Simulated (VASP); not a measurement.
Write the native input for VASP 6.6.1 that does the following.

| Property | Result |
| --- | --- |
| Task | relaxation of cell and atoms |
| Functional | PBE |
| Potentials or basis | VASP PAW PBE potentials, release 64 (Si, P) |
| Cutoff | 500 eV |
| k mesh | 3 × 3 × 3 |
| Occupations | gaussian, width 0.2 eV |
| Spin | no spin polarisation |
| Dipole correction | no |
| Further INCAR settings | ALGO = Normal; EDIFF = 1e-07; IBRION = 2; EDIFFG = -0.08; NSW = 36; ISIF = 3 |

The structure of Si7P lies in POSCAR:

```
Si7P
1.0
    5.4762203300      0.0000000000      0.0000000000
    0.0000000000      5.4762203300      0.0000000000
    0.0000000000      0.0000000000      5.4762203300
Si P
7 1
Direct
    0.2526152100      0.2526152100      0.2526152100
    0.0000000000      0.5000000000      0.5000000000
    0.5000000000      0.5000000000      0.0000000000
    0.5000000000      0.0000000000      0.5000000000
    0.7473847900      0.2526152100      0.7473847900
    0.7473847900      0.7473847900      0.2526152100
    0.2526152100      0.7473847900      0.7473847900
    0.0000000000      0.0000000000      0.0000000000
```

The cell was generated, and may not be a known phase.

These files were run (other wordings do the same):

INCAR

```
ALGO     = Normal         # electronic algorithm
EDIFF    = 1E-7           # SCF threshold, eV
EDIFFG   = -0.08          # ionic threshold
ENCUT    = 500            # plane-wave cutoff, eV
GGA      = PE             # functional
GGA_COMPAT= F            
IBRION   = 2              # ionic algorithm
ISIF     = 3              # what is computed and relaxed
ISMEAR   = 0              # smearing method
LASPH    = T              # aspherical terms in the spheres
LCHARG   = F              # write CHGCAR
LREAL    = F              # projectors in reciprocal space
LWAVE    = F              # write WAVECAR
NELM     = 120            # most SCF steps
NELMIN   = 4            
NSW      = 36             # ionic steps
PREC     = Accurate       # precision mode
SIGMA    = 0.2            # smearing width, eV
```

KPOINTS

```
k-points
0
Gamma
  3 3 3
```

Potentials or basis: VASP PAW PBE potentials, release 64 (Si, P).

Run with:

```bash
$ cat potpaw_PBE.64/Si/POTCAR potpaw_PBE.64/P/POTCAR > POTCAR
$ mpirun -np 1 vasp_std > vasp.out
```

Results of the run:

```json
{
 "Relaxed volume": "19.92 Å³/atom",
 "Relaxed cell": "a = 5.422 Å, b = 5.422 Å, c = 5.422 Å, α = 90.00°, β = 90.00°, γ = 90.00°",
 "Space group after relaxing (to 0.1 Å)": "P-43m (No. 215)",
 "Energy gained by relaxing": "5.3 meV/atom",
 "Ionic steps": "4",
 "Pressure after relaxing": "0.1 GPa",
 "Largest force after relaxing": "0.055 eV/Å"
}
```

Caveat: the k points lie up to 0.39 Å⁻¹ apart in the final cell; the highest band isn't always empty, so the run may have too few bands; the relaxation stopped at a loose force limit of 0.08 eV/Å, so its end isn't a converged minimum.

It took 100 s on 1 thread of Intel Xeon 8481C, with other jobs on the host, peak memory 0.23 GiB.

Refining the calculation:

There is a warning in the output of the VASP run above:

```
Your highest band is occupied at some k-points! Unless you are
performing a calculation for an insulator or semiconductor, without
unoccupied bands, you have included TOO FEW BANDS!! Please increase
the parameter NBANDS in file INCAR to ensure that the highest band
is unoccupied at all k-points. It is always recommended to include
a few unoccupied bands to accelerate the convergence of
molecular-dynamics runs (even for insulators or semiconductors),
since the presence of unoccupied bands improves wavefunction
prediction and helps to suppress 'band-crossings'.
```

With 21 bands the highest one wasn't always empty. A run without an empty band can't tell whether further states should be occupied, and if they should, its results are off.

The run was repeated with this line in the INCAR, and nothing else changed:

```
NBANDS = 30
```

The warning no longer appears.

|  | first run | second run |
| --- | --- | --- |
| relaxed volume per atom (Å³) | 19.92 | 19.87 |
| relaxed length of the first cell vector (Å) | 5.422 | 5.417 |

Here the values hardly move, which could only be known by checking.

Both runs used VASP 6.6.1, the later one in a build with local bug fixes. The second took 38 s on one core of an Intel Xeon 6975P-C, on a shared host.
